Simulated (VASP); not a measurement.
## Quasiparticle energies of BiTeI in VASP

Aim: the quasiparticle gap of BiTeI, and what it costs to get it. The cell has space group P3m1, a computed entry that need not be the common form of this compound. The start joins lattice constants measured in a paper with the fractional positions of a database entry.

Method: LDA; plane waves and PAW (Bi_d, Te, I), in the first sound run; inputs show where later runs differ, in VASP 6.6.1.

Report form: the programs' logs are mostly left out.

## (1) The starting structure

It takes space group P3m1 (No. 156, trigonal). The conventional cell has a = 4.339 Å, b = 4.339 Å, c = 6.854 Å, α = 90.00°, β = 90.00°, γ = 120.00°. Nearest to Bi lie 3 Te at 2.98 Å and 3 I at 3.20 Å. Nearest to Te lie 3 Bi at 2.98 Å. Nearest to I lie 3 Bi at 3.20 Å. Farther neighbours and most contacts between anions are not listed.

## (2) Relaxation

The atoms are relaxed first inside the given cell, which is kept (ISIF = 2), since band edges depend on the positions.

The input, INCAR:

```
SYSTEM = BiTeI
PREC = Accurate
ENCUT = 400
EDIFF = 1E-06
NELM = 100
ISMEAR = 0
SIGMA = 0.05
LREAL = .FALSE.
ALGO = Normal
GGA = CA
NBANDS = 20
LWAVE = .FALSE.
LCHARG = .FALSE.
KPAR = 8
IBRION = 2
NSW = 60
ISIF = 2
EDIFFG = -0.01
```

The input, POSCAR:

```
BiTeI
1.0
    4.3390000000      0.0000000000      0.0000000000
   -2.1695000000      3.7576842300      0.0000000000
    0.0000000000      0.0000000000      6.8540000000
Bi Te I
1 1 1
Direct
    0.0000000000      0.0000000000      0.9213350900
    0.6666666700      0.3333333300      0.6868790400
    0.3333333300      0.6666666700      0.2110858600
```

The input, KPOINTS:

```
Automatic mesh
0
Gamma
6 6 3
0 0 0
```

The projector-augmented-wave data sets are Bi_d, Te and I (PBE family, release 64).

The run is started by

```sh
$ mpirun -np 8 vasp_std
```

The job ended after 34 s (8 MPI ranks of Intel Xeon Platinum 8488C (Sapphire Rapids), shared host; peak memory 1.6 GiB; 3.5 min of CPU time).

The PAW data sets were made with PBE, though LDA sets exist; this is a small mismatch. The run keeps the 6 symmetry operations of its start, so it cannot find a distortion of lower symmetry.

Relaxation path:

| step | energy less that of the first step (eV) | largest force (eV/Å) |
| --- | --- | --- |
| 1 | 0.0000 | 0.6158 |
| 2 | -0.0218 | 0.3430 |
| 3 | -0.0330 | 0.2850 |
| 4 | -0.0401 | 0.1454 |
| 5 | -0.0430 | 0.0121 |
| 6 | -0.0430 | 0.0135 |
| 7 | -0.0430 | 0.0020 |

The atoms that moved most (Å):

| atom | dx | dy | dz | length |
| --- | --- | --- | --- | --- |
| I3 | 0.000 | 0.000 | 0.089 | 0.089 |
| Te2 | 0.000 | 0.000 | -0.089 | 0.089 |

Final coordinates:

```xyz
3
Lattice="4.3390 0.0000 0.0000 -2.1695 3.7577 0.0000 0.0000 0.0000 6.8540" Properties=species:S:1:pos:R:3 pbc="T T T"
Bi    0.0000    0.0000    6.3148
Te    2.1695    1.2526    4.6187
I     0.0000    2.5051    1.5359
```

This step gave:

- free energy (TOTEN): -11.42 eV
- Fermi energy: 4.449 eV
- pressure: -0.8327 GPa

At LDA, with these data sets, the largest force is down to 0.0020 eV/Å.

## (3) Ground state

This step: LDA, spin-orbit coupling; plane waves and PAW (Bi_d_GW, Te_GW, I_GW) (VASP 6.6.1).

The orbitals come from a self-consistent LDA run with a tight EDIFF and a narrow smearing. KPOINTS_OPT adds the bands along a path, which shows whether the mesh holds the band edges.

The input, INCAR:

```
SYSTEM = BiTeI
PREC = Accurate
ENCUT = 300
EDIFF = 1E-08
NELM = 100
ISMEAR = 0
SIGMA = 0.01
LREAL = .FALSE.
ALGO = Normal
GGA = CA
LNONCOLLINEAR = .TRUE.
MAGMOM = 0 0 0 0 0 0 0 0 0
NBANDS = 42
GGA_COMPAT = .FALSE.
LASPH = .TRUE.
LSORBIT = .TRUE.
LORBIT = 11
LWAVE = .TRUE.
LCHARG = .FALSE.
KPAR = 2
```

The input, POSCAR:

```
BiTeI
1.0
    4.3390000000      0.0000000000      0.0000000000
   -2.1695000000      3.7576842300      0.0000000000
    0.0000000000      0.0000000000      6.8540000000
Bi Te I
1 1 1
Direct
    0.0000000000      0.0000000000      0.9213349276
    0.6666666700      0.3333333300      0.6738720424
    0.3333333300      0.6666666700      0.2240930200
```

The input, KPOINTS:

```
Automatic mesh
0
Gamma
3 3 2
0 0 0
```

The input, KPOINTS_OPT:

```
Line mode
12
Line-mode
Reciprocal
  0.00000000   0.00000000   0.00000000 GAMMA
  0.50000000   0.00000000   0.00000000 M

  0.50000000   0.00000000   0.00000000 M
  0.33333333   0.33333333   0.00000000 K

  0.33333333   0.33333333   0.00000000 K
  0.00000000   0.00000000   0.00000000 GAMMA

  0.00000000   0.00000000   0.00000000 GAMMA
  0.00000000   0.00000000   0.50000000 A

  0.00000000   0.00000000   0.50000000 A
  0.50000000   0.00000000   0.50000000 L

  0.50000000   0.00000000   0.50000000 L
  0.33333333   0.33333333   0.50000000 H

  0.33333333   0.33333333   0.50000000 H
  0.00000000   0.00000000   0.50000000 A

  0.50000000   0.00000000   0.50000000 L
  0.50000000   0.00000000   0.00000000 M

  0.33333333   0.33333333   0.00000000 K
  0.33333333   0.33333333   0.50000000 H
```

The projector-augmented-wave data sets are Bi_d_GW, Te_GW and I_GW (LDA family, release 64).

The run is started by

```sh
$ mpirun -np 8 vasp_ncl
```

Wall time 3.3 min (8 MPI ranks); peak memory 1.6 GiB.

LASPH is on here and off in scalar runs of this session, so a comparison with those holds both changes. VASP adds spin-orbit coupling inside the spheres on scalar-relativistic partial waves, which describe the 6p1/2 states imperfectly, so such gaps can be off by a tenth of an eV or more.

This step gave:

- free energy (TOTEN): -12.51 eV
- Fermi energy: 3.735 eV
- pressure: -0.8747 GPa
- least gap on mesh and path: 0.1923 eV
- least direct gap on mesh and path: 0.1923 eV

The spin moment in the PAW sphere vanishes on all atoms.

On-site spin-orbit energy by atom:

| atom | on-site spin-orbit energy (eV) |
| --- | --- |
| Bi1 | -1.95 |
| Te2 | -0.28 |
| I3 | -0.34 |

The highest empty bands on the path are converged less tightly, to about 0.1 eV. Electronic bands along the path, in eV, zero at the valence-band top; v1 is the highest filled band, c1 the lowest empty one:

| point | v4 | v3 | v2 | v1 | c1 | c2 | c3 | c4 |
| --- | --- | --- | --- | --- | --- | --- | --- | --- |
| Γ | -0.75 | -0.75 | -0.72 | -0.72 | 0.49 | 0.49 | 1.99 | 1.99 |
| 0.55 of the way | -1.03 | -1.02 | -0.45 | -0.43 | 1.03 | 1.17 | 2.33 | 2.44 |
| M | -1.21 | -1.21 | -0.54 | -0.54 | 1.05 | 1.05 | 2.44 | 2.44 |
| 0.55 of the way | -2.06 | -1.92 | -1.18 | -1.12 | 2.03 | 2.31 | 2.92 | 3.14 |
| K | -2.34 | -2.32 | -1.61 | -1.61 | 2.59 | 2.81 | 3.46 | 3.86 |
| 0.55 of the way | -1.08 | -1.03 | -0.60 | -0.57 | 1.32 | 1.59 | 2.33 | 2.52 |
| Γ | -0.75 | -0.75 | -0.72 | -0.72 | 0.49 | 0.49 | 1.99 | 1.99 |
| 0.55 of the way | -0.61 | -0.61 | -0.39 | -0.39 | 0.37 | 0.37 | 1.78 | 1.78 |
| A | -0.52 | -0.52 | -0.21 | -0.21 | 0.30 | 0.30 | 1.62 | 1.62 |
| 0.45 of the way | -1.34 | -1.33 | -0.84 | -0.81 | 1.45 | 1.46 | 2.71 | 2.73 |
| L | -1.57 | -1.57 | -1.15 | -1.15 | 1.62 | 1.62 | 2.26 | 2.26 |
| 0.45 of the way | -1.37 | -1.22 | -1.05 | -0.94 | 1.44 | 1.71 | 2.23 | 2.48 |
| H | -1.11 | -0.99 | -0.63 | -0.62 | 1.15 | 1.58 | 1.98 | 2.54 |
| 0.45 of the way | -1.53 | -1.41 | -0.51 | -0.50 | 1.33 | 1.48 | 2.88 | 2.98 |
| A | -0.52 | -0.52 | -0.21 | -0.21 | 0.30 | 0.30 | 1.62 | 1.62 |
| jump to L | -1.57 | -1.57 | -1.15 | -1.15 | 1.62 | 1.62 | 2.26 | 2.26 |
| 0.45 of the way | -1.44 | -1.44 | -1.11 | -1.09 | 1.51 | 1.53 | 2.66 | 2.69 |
| M | -1.21 | -1.21 | -0.54 | -0.54 | 1.05 | 1.05 | 2.44 | 2.44 |
| jump to K | -2.34 | -2.32 | -1.61 | -1.61 | 2.59 | 2.81 | 3.46 | 3.86 |
| 0.45 of the way | -1.77 | -1.72 | -1.22 | -1.21 | 2.03 | 2.34 | 2.82 | 3.28 |
| H | -1.11 | -0.99 | -0.63 | -0.62 | 1.15 | 1.58 | 1.98 | 2.54 |

Of the projections kept (Bi, Te, I), the largest for each band there, as a share of the weight inside these atoms' spheres; weight between the spheres isn't counted:

| point | v4 | v3 | v2 | v1 | c1 | c2 | c3 | c4 |
| --- | --- | --- | --- | --- | --- | --- | --- | --- |
| Γ | Te 0.73 | Te 0.73 | Te 0.66 | Te 0.66 | Te 0.42 | Te 0.42 | Bi 0.49 | Bi 0.49 |
| M | I 0.57 | I 0.57 | Te 0.47 | Te 0.47 | Bi 0.51 | Bi 0.51 | Bi 0.51 | Bi 0.51 |
| K | Te 0.67 | I 0.51 | I 0.47 | Te 0.40 | Bi 0.38 | Te 0.44 | Bi 0.38 | Te 0.42 |
| Γ | Te 0.73 | Te 0.73 | Te 0.66 | Te 0.66 | Te 0.42 | Te 0.42 | Bi 0.49 | Bi 0.49 |
| A | Te 0.60 | Te 0.60 | Te 0.52 | Te 0.52 | Te 0.46 | Te 0.46 | Bi 0.62 | Bi 0.62 |
| L | Te 0.48 | Te 0.48 | I 0.58 | I 0.58 | Te 0.41 | Te 0.41 | Bi 0.46 | Bi 0.46 |

The cell has a gap of 0.192 eV on mesh and path. Forces of up to 0.27 eV/Å remain in these settings.

## (4) Empty bands, SOC yes, program vasp ncl

The next step needs empty bands that the ground-state run didn't converge, so the Hamiltonian is diagonalised exactly for NBANDS bands, in a single step. LOPTICS writes the k-derivatives of the orbitals (WAVEDER), which give the long-wavelength limit of the screening.

The input, INCAR:

```
SYSTEM = BiTeI
PREC = Accurate
ENCUT = 300
ISMEAR = 0
SIGMA = 0.01
LREAL = .FALSE.
GGA = CA
LNONCOLLINEAR = .TRUE.
MAGMOM = 0 0 0 0 0 0 0 0 0
NBANDS = 672
GGA_COMPAT = .FALSE.
LASPH = .TRUE.
LSORBIT = .TRUE.
ALGO = Exact
NELM = 1
LWAVE = .TRUE.
LCHARG = .FALSE.
LOPTICS = .TRUE.
NEDOS = 1000
CSHIFT = 0.1
```

POSCAR is that of step 3.

KPOINTS is that of step 3.

The run is started by

```sh
$ mpirun -np 8 vasp_ncl
```

Elapsed: 2.2 min, on 8 MPI ranks; peak memory 3 GiB.

The gap is read on the k-mesh alone, so it is an upper bound where the band edges lie off the mesh, and a coarse mesh can show a gap where there is none.

A gap read on the k-mesh alone can miss the band edges.

Numbers from this step:

| Quantity | Value |
| --- | --- |
| gap on the k-mesh | 0.5060 eV |
| least direct gap on the k-mesh | 0.5060 eV |

WAVECAR now holds 672 bands for 30 electrons. Its independent-particle dielectric tensor has xx, yy, zz = 28.0, 28.0, 22.5 on this mesh. It isn't tested for convergence in mesh or bands and lacks local fields, and at a small direct gap a coarse mesh makes it too large, which overscreens the GW step.

## (5) G0W0, SOC yes, bands in the sums 672

This step: G0W0 on LDA, spin-orbit coupling; plane waves and PAW (Bi_d_GW, Te_GW, I_GW) (VASP 6.6.1).

G0W0 keeps orbitals and screening fixed and shifts each of the lowest NBANDSGW levels once.

INCAR: that of step 4 with these lines changed.

```diff
@@ -13,8 +13,9 @@
 LSORBIT = .TRUE.
-ALGO = Exact
-NELM = 1
-LWAVE = .TRUE.
+ALGO = EVGW0
+NELMGW = 1
+ENCUTGW = 120
+NOMEGA = 48
+PRECFOCK = Fast
+NBANDSGW = 48
+LWAVE = .FALSE.
 LCHARG = .FALSE.
-LOPTICS = .TRUE.
-NEDOS = 1000
-CSHIFT = 0.1
```

POSCAR is that of step 4.

KPOINTS is that of step 4.

The run is started by

```sh
$ mpirun -np 8 vasp_ncl
```

Wall time 11 min (8 MPI ranks); peak memory 2.8 GiB; 69 min of CPU time.

Numbers from this step:

```
quasiparticle gap on the mesh                 : 1.361 eV
smallest direct quasiparticle gap on the mesh : 1.361 eV
gap of the starting orbitals on the mesh      : 0.5060 eV
```

GW takes the gap from 0.506 to 1.361 eV. The mesh misses a band edge: at the starting level the path gave a gap 0.31 eV smaller. The value holds for 672 bands, ENCUTGW = 120 eV and this mesh, and isn't shown to be converged in them. VASP warns that the automatic setting of its frequency mesh failed and advises more k points, so the value is in doubt.

## (6) Another starting point

This step: LDA; plane waves and PAW (Bi_d_GW, Te_GW, I_GW) (VASP 6.6.1).

To see what spin-orbit coupling does, the chain is made again without it, in the collinear program, without some tags that the first chain set (LASPH or GGA_COMPAT, as the inputs show), and with about half as many bands, since a spinor band holds one electron. EDIFF is tight for accurate orbitals, and a narrow smearing avoids fractional occupations.

The input, INCAR:

```
SYSTEM = BiTeI
PREC = Accurate
ENCUT = 300
EDIFF = 1E-08
NELM = 100
ISMEAR = 0
SIGMA = 0.01
LREAL = .FALSE.
ALGO = Normal
GGA = CA
NBANDS = 21
LORBIT = 11
LWAVE = .TRUE.
LCHARG = .FALSE.
KPAR = 2
```

POSCAR is that of step 5.

KPOINTS is that of step 5.

The run is started by

```sh
$ mpirun -np 8 vasp_std
```

Run time: 5 s. Hardware: 8 MPI ranks; peak memory 0.98 GiB; 25 s of CPU time.

Numbers from this step:

- free energy (TOTEN): -11.29 eV
- Fermi energy: 3.38 eV
- pressure: -1.151 GPa
- gap on the k-mesh: 1.074 eV
- least direct gap on the k-mesh: 1.074 eV

The run ends at a pressure of -1.15 GPa, with forces up to 0.33 eV/Å.

## (7) Empty bands, SOC no, program vasp std

The empty bands are made again, for the run that follows.

The input, INCAR:

```
SYSTEM = BiTeI
PREC = Accurate
ENCUT = 300
ISMEAR = 0
SIGMA = 0.01
LREAL = .FALSE.
GGA = CA
NBANDS = 336
ALGO = Exact
NELM = 1
LWAVE = .TRUE.
LCHARG = .FALSE.
LOPTICS = .TRUE.
NEDOS = 1000
CSHIFT = 0.1
```

POSCAR is that of step 6.

KPOINTS is that of step 6.

The run is started by

```sh
$ mpirun -np 8 vasp_std
```

The job ended after 14 s (8 MPI ranks; peak memory 1.4 GiB; 85 s of CPU time).

WAVECAR now holds 336 bands for 30 electrons.

## (8) G0W0, SOC no, bands in the sums 336

This step: G0W0 on LDA; plane waves and PAW (Bi_d_GW, Te_GW, I_GW) (VASP 6.6.1).

The input, INCAR:

```
SYSTEM = BiTeI
PREC = Accurate
ENCUT = 300
ISMEAR = 0
SIGMA = 0.01
LREAL = .FALSE.
GGA = CA
NBANDS = 336
ALGO = EVGW0
NELMGW = 1
ENCUTGW = 120
NOMEGA = 48
PRECFOCK = Fast
NBANDSGW = 24
LWAVE = .FALSE.
LCHARG = .FALSE.
```

POSCAR is that of step 7.

KPOINTS is that of step 7.

The run is started by

```sh
$ mpirun -np 8 vasp_std
```

The job ended after 89 s (8 MPI ranks; peak memory 2.1 GiB).

Numbers from this step:

```yaml
quasiparticle_gap_on_the_mesh: 2.363 eV
smallest_direct_quasiparticle_gap_on_the_mesh: 2.363 eV
gap_of_the_starting_orbitals_on_the_mesh: 1.074 eV
```

GW takes the gap from 1.074 to 2.363 eV. That is +1001 meV against G0W0 on LDA with spin-orbit coupling. Spin-orbit coupling is left out. The value holds for 336 bands, ENCUTGW = 120 eV and this mesh, and isn't shown to be converged in them. VASP warns that the automatic setting of its frequency mesh failed and advises more k points, so the value is in doubt.

## (9) Summary

This step: GW series: G0W0 on LDA with spin-orbit coupling, G0W0 on LDA; plane waves and PAW (VASP 6.6.1).

This step runs nothing: it gathers the runs above.

Cost is wall time times ranks on a shared host, with the step that makes the empty bands. GW runs:

| level | bands | ENCUTGW (eV) | NOMEGA | k mesh | starting gap (eV) | quasiparticle gap (eV) | direct gap (eV) | cost (core minutes) |
| --- | --- | --- | --- | --- | --- | --- | --- | --- |
| G0W0 on LDA with spin-orbit coupling | 672 | 120 | 48 | 3x3x2 | 0.506 | 1.361 | 1.361 | 102.5 |
| G0W0 on LDA | 336 | 120 | 48 | 3x3x2 | 1.074 | 2.363 | 2.363 | 13.75 |

## (10) Outcome

```json
{
 "G0W0 on LDA with spin-orbit coupling, 672 bands, ENCUTGW 120 eV, NOMEGA 48, mesh 3×3×2": "0.506 → 1.361 eV",
 "G0W0 on LDA, 336 bands, ENCUTGW 120 eV, NOMEGA 48, mesh 3×3×2": "1.074 → 2.363 eV"
}
```

What this shows: G0W0 gives a quasiparticle gap of 1.361 eV on the mesh, 0.86 eV over the LDA with spin-orbit coupling gap on the same mesh. On mesh and path the starting valence top lies at (0.045, 0, 0.5) and the conduction bottom at (0.045, 0, 0.5), so the starting gap is direct. The GW mesh misses an edge: at the starting level the gap along the path is 0.31 eV smaller, and with that offset the quasiparticle gap would be about 1.05 eV. One-shot gaps: 1.361 eV from LDA with spin-orbit coupling and 2.363 eV from LDA. The starting gaps span 0.57 eV and the one-shot gaps 1.00 eV. Bands, response cutoff and mesh weren't tested for convergence. On a mesh this coarse the value is a test of cost more than a converged gap. The orbitals give an independent-particle dielectric component as large as 28 on this mesh, so the screening is unlikely to be converged. With Bi_d_GW the G0W0 gap depends strongly on the data set, and sets that hold fewer semicore states can leave it several tenths of an eV too wide. For 6p states the spin-orbit term of the PAW method, which acts inside the spheres on scalar-relativistic partial waves, tends to fall short, so the gap can be a few tenths of an eV too wide. In Bi_d_GW the d shell is in the valence without all the semicore s and p states of the same shell; those stay frozen in the core, and how far that moves the GW gap wasn't tested here. The atoms were relaxed with other settings, and carry forces of up to 0.27 eV/Å in the first static run, at LDA. VASP warned that the automatic setting of its frequency mesh failed, and advised more k points, in all GW runs. Those values are in doubt. Not tabulated here, as repeats of values shown or as unfit to read for their mesh, reference level or band range: gaps (empty bands, relaxation); eps2 curves (empty bands); eps1 curves and static values (empty bands).

## Rerun on a finer frequency grid

Before these numbers are used, one warning in the log of the run of step 8 needs an answer:

```text
 -----------------------------------------------------------------------------
|                                                                             |
|           W    W    AA    RRRRR   N    N  II  N    N   GGGG   !!!           |
|           W    W   A  A   R    R  NN   N  II  NN   N  G    G  !!!           |
|           W    W  A    A  R    R  N N  N  II  N N  N  G       !!!           |
|           W WW W  AAAAAA  RRRRR   N  N N  II  N  N N  G  GGG   !            |
|           WW  WW  A    A  R   R   N   NN  II  N   NN  G    G                |
|           W    W  A    A  R    R  N    N  II  N    N   GGGG   !!!           |
|                                                                             |
|     Automatic setting of frequency mesh for GW failed. Frequency mesh       |
|     properly not suitable for determining QP energies. Consider             |
|     increasing number of kpoints.                                           |
|                                                                             |
 -----------------------------------------------------------------------------
```

With NOMEGA = 48 and the range left to VASP, the grid reaches 288 eV, and near 10 eV its points lie 2.09 eV apart. Its first step, 2.17 eV, is too large beside a starting gap of 1.07 eV. The warning suggests more k points, but the grid itself can be refined on the same mesh. A coarse grid also brings a wide broadening, because the default CSHIFT goes as OMEGAMAX/NOMEGA, and that shifts the quasiparticle levels.

The cure is more frequencies, with the end of the grid's dense part (OMEGAMAX) set by hand. CSHIFT is fixed as well, or the broadening would change with every grid. After a fresh ground state and empty bands, the GW step runs with these changes:

```diff
-NOMEGA = 48
+NOMEGA = 384
+MAXMEM = 1400
+OMEGAMAX = 30
+CSHIFT = 0.2
```

MAXMEM only caps each rank's memory. Started by `mpirun -np 8 vasp_std`, it gives these band edges in OUTCAR:

```text
 k-point   4 :       0.0000    0.0000    0.5000
  band No.  KS-energies  QP-energies   sigma(KS)   V_xc(KS)     V^pw_x(r,r')   Z            occupation Imag(sigma)
    ...
     15       3.3021       3.1266     -11.4162     -11.1797     -12.1250       0.7421       2.0000       0.0264
     16       4.3757       4.6911     -10.2024     -10.6199      -6.7471       0.7554       0.0000      -0.0455
```

All runs of the test:

| run | NOMEGA | OMEGAMAX (eV) | CSHIFT (eV) | spacing near 10 eV (eV) | grid warning | gap (eV) | wall time |
| --- | --- | --- | --- | --- | --- | --- | --- |
| first run | 48 | default | default | 2.09 | yes | 2.363 | 89 s |
| the same again | 48 | default | default | 2.09 | yes | 2.363 | 62 s |
| test | 192 | 30 | 0.4 | 0.30 | no | 1.580 | 75 s |
| test | 192 | 30 | 0.2 | 0.30 | no | 1.565 | 75 s |
| rerun | 384 | 30 | 0.2 | 0.15 | no | 1.564 | 1.8 min |

Doubling the grid from 192 to 384 points moves the gap by 1 meV, and the warning is gone. Halving the broadening from 0.4 to 0.2 eV moves it by 15 meV. The rerun is thus converged in the frequency integration to about 0.02 eV. The first run was on 8 MPI ranks of Intel Xeon Platinum 8488C (Sapphire Rapids), shared host. The new runs used another build of VASP 6.6.1, on 8 MPI ranks of AMD EPYC (Zen 3) in a virtual machine, shared host.

Both GW runs, repeated in this way:

| run | first gap (eV) | rerun (eV) | change (eV) | NOMEGA | last doubling (eV) | wall time, on various hosts |
| --- | --- | --- | --- | --- | --- | --- |
| G0W0 on LDA with spin-orbit coupling (step 5) | 1.361 | 0.702 | -0.659 | 48 → 384 | -0.002 | 11 min (8 ranks) → 5.1 min (16 ranks) |
| G0W0 on LDA (step 8) | 2.363 | 1.564 | -0.798 | 48 → 384 | -0.001 | 89 s (8 ranks) → 1.8 min (8 ranks) |

The coarse grids put every gap too high, by 0.66 to 0.80 eV. The reruns' values replace them. The error isn't the same in every run: differences between these gaps change by up to 0.14 eV, so comparisons between the runs should be read from the reruns too. Any other number above that rests on the quasiparticle levels is still that of the coarse grid. The reruns keep the bands, response cutoff and k mesh of the first, so they say nothing about convergence in those.

[Lines on the potential files, build, host, timing and source positions are cut from VASP's logs without a mark.]

[Logs are printed without paths, hosts, clocks, repeated set-up lines and the standing remarks that a program may print on its own settings, such as how far it seeks lower states.]

[Hosts, paths, dates, database ids (printed as entryN), source tags and the programs' standing remarks are cut or masked in the printed files.]

[Pressures printed for these runs are not shown converged in the cutoff: they can be off by several GPa and have the wrong sign.]

[In band tables of VASP the shares of atoms and orbitals are scaled to a sum of 1 inside the atoms' spheres.]
